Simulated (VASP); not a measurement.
Wanted: the native input for a VASP 6.6.1 run.

| Quantity | Value |
| --- | --- |
| Task | relaxation of cell and atoms |
| Functional | PBE |
| Potentials or basis | VASP PAW PBE potentials, release 64 (S) |
| Cutoff | 600 eV |
| k mesh | 6 × 6 × 2 |
| Occupations | gaussian, width 0.1 eV |
| Spin | no spin polarisation |
| Dipole correction | no |
| Further INCAR settings | ALGO = Normal; EDIFF = 1e-07; IBRION = 2; EDIFFG = -0.04; NSW = 90; ISIF = 3 |

The structure of S lies in POSCAR:

```
S
1.0
    4.1227917046      0.0000000000      0.0000000000
   -2.0613958522      3.5704423507      0.0000000000
    0.0000000000      0.0000000000     13.4649153968
S
8
Direct
    0.0000000000      0.0000000000      0.0937500000
    0.0000000000      0.0000000000      0.5937500000
    0.0000000000      0.0000000000      0.4062500000
    0.0000000000      0.0000000000      0.9062500000
    0.3333333333      0.6666666667      0.1562500000
    0.6666666667      0.3333333333      0.6562500000
    0.3333333333      0.6666666667      0.3437500000
    0.6666666667      0.3333333333      0.8437500000
```

This isn't the form of S at room conditions, which is orthorhombic, of S8 rings.

One way to write it, as run:

INCAR

```
SYSTEM = S
PREC     = Accurate       ! precision mode
ENCUT    = 600            ! plane-wave cutoff, eV
EDIFF    = 1E-7           ! SCF threshold, eV
ISMEAR   = 0              ! smearing method
SIGMA    = 0.1            ! smearing width, eV
LREAL    = .FALSE.        ! projectors in reciprocal space
LASPH    = .TRUE.         ! aspherical terms in the spheres
NELM     = 100            ! most SCF steps
ALGO     = Normal         ! electronic algorithm
ISIF     = 3              ! what is computed and relaxed
LWAVE    = .FALSE.        ! write WAVECAR
LCHARG   = .FALSE.        ! write CHGCAR
GGA      = PE             ! functional
IBRION   = 2              ! ionic algorithm
NSW      = 90             ! ionic steps
EDIFFG   = -0.04          ! ionic threshold
```

KPOINTS

```
regular mesh
0
G
  6 6 2
  0 0 0
```

Potentials or basis: VASP PAW PBE potentials, release 64 (S).

The run is started by

```console
$ cat potpaw_PBE.64/S/POTCAR > POTCAR
$ mpirun -np 1 vasp_std > vasp.out
```

Results of the run:

| Property | Result |
| --- | --- |
| Relaxed volume | 30.10 Å³/atom |
| Relaxed cell | a = 3.894 Å, b = 3.894 Å, c = 18.340 Å, α = 90.00°, β = 90.00°, γ = 120.00° |
| Space group after relaxing (to 0.1 Å) | P6_3/mmc (No. 194) |
| Energy gained by relaxing | 410.0 meV/atom |
| Ionic steps | 29 |
| Pressure after relaxing | 0.2 GPa |
| Largest force after relaxing | 0.022 eV/Å |

Caveat: the volume moved by over 15 % at a fixed basis, so the end points are rough; the highest band isn't always empty, so the run may have too few bands; this functional lacks dispersion, which binds layers or chains, so the pressure and a relaxed spacing across them are unreliable.

Wall time 35 min on 1 thread of AMD EPYC 9R14 (Zen 4), with other jobs on the host, peak memory 0.37 GiB.

Follow-up:

The output of the VASP run above holds a warning:

```
Your highest band is occupied at some k-points! Unless you are
performing a calculation for an insulator or semiconductor, without
unoccupied bands, you have included TOO FEW BANDS!! Please increase
the parameter NBANDS in file INCAR to ensure that the highest band
is unoccupied at all k-points. It is always recommended to include
a few unoccupied bands to accelerate the convergence of
molecular-dynamics runs (even for insulators or semiconductors),
since the presence of unoccupied bands improves wavefunction
prediction and helps to suppress 'band-crossings'.
```

With 29 bands the highest one wasn't always empty. A run without an empty band can't tell whether further states should be occupied, and if they should, its results are off.

So the calculation was run again with this line in the INCAR, all else as before:

```
NBANDS = 41
```

The warning no longer appears.

|  | first run | second run |
| --- | --- | --- |
| energy per atom, σ → 0 (eV) | -3.4892 | -3.4930 |
| relaxed volume per atom (Å³) | 30.10 | 31.33 |
| relaxed length of the first cell vector (Å) | 3.894 | 3.900 |
| relaxed length of the third cell vector (Å) | 18.340 | 19.029 |

With the change the relaxed volume per atom grows by 1.23 Å³ (4.1 %) and the energy per atom falls by 0.0038 eV. A relaxation stops anywhere within its force threshold, so in a soft cell part of that change may come from there. As far as this setting goes, the second run's values are the better ones. But the second run ends far from its input cell, whose plane waves it kept, so it should be relaxed again from there. The other settings and the input cell are as before, and weren't tested.

Both runs used VASP 6.6.1, the later one in a build with local bug fixes that don't change this comparison. The second took 50 min on one core of an Intel Xeon Platinum 8259CL, on a shared host.
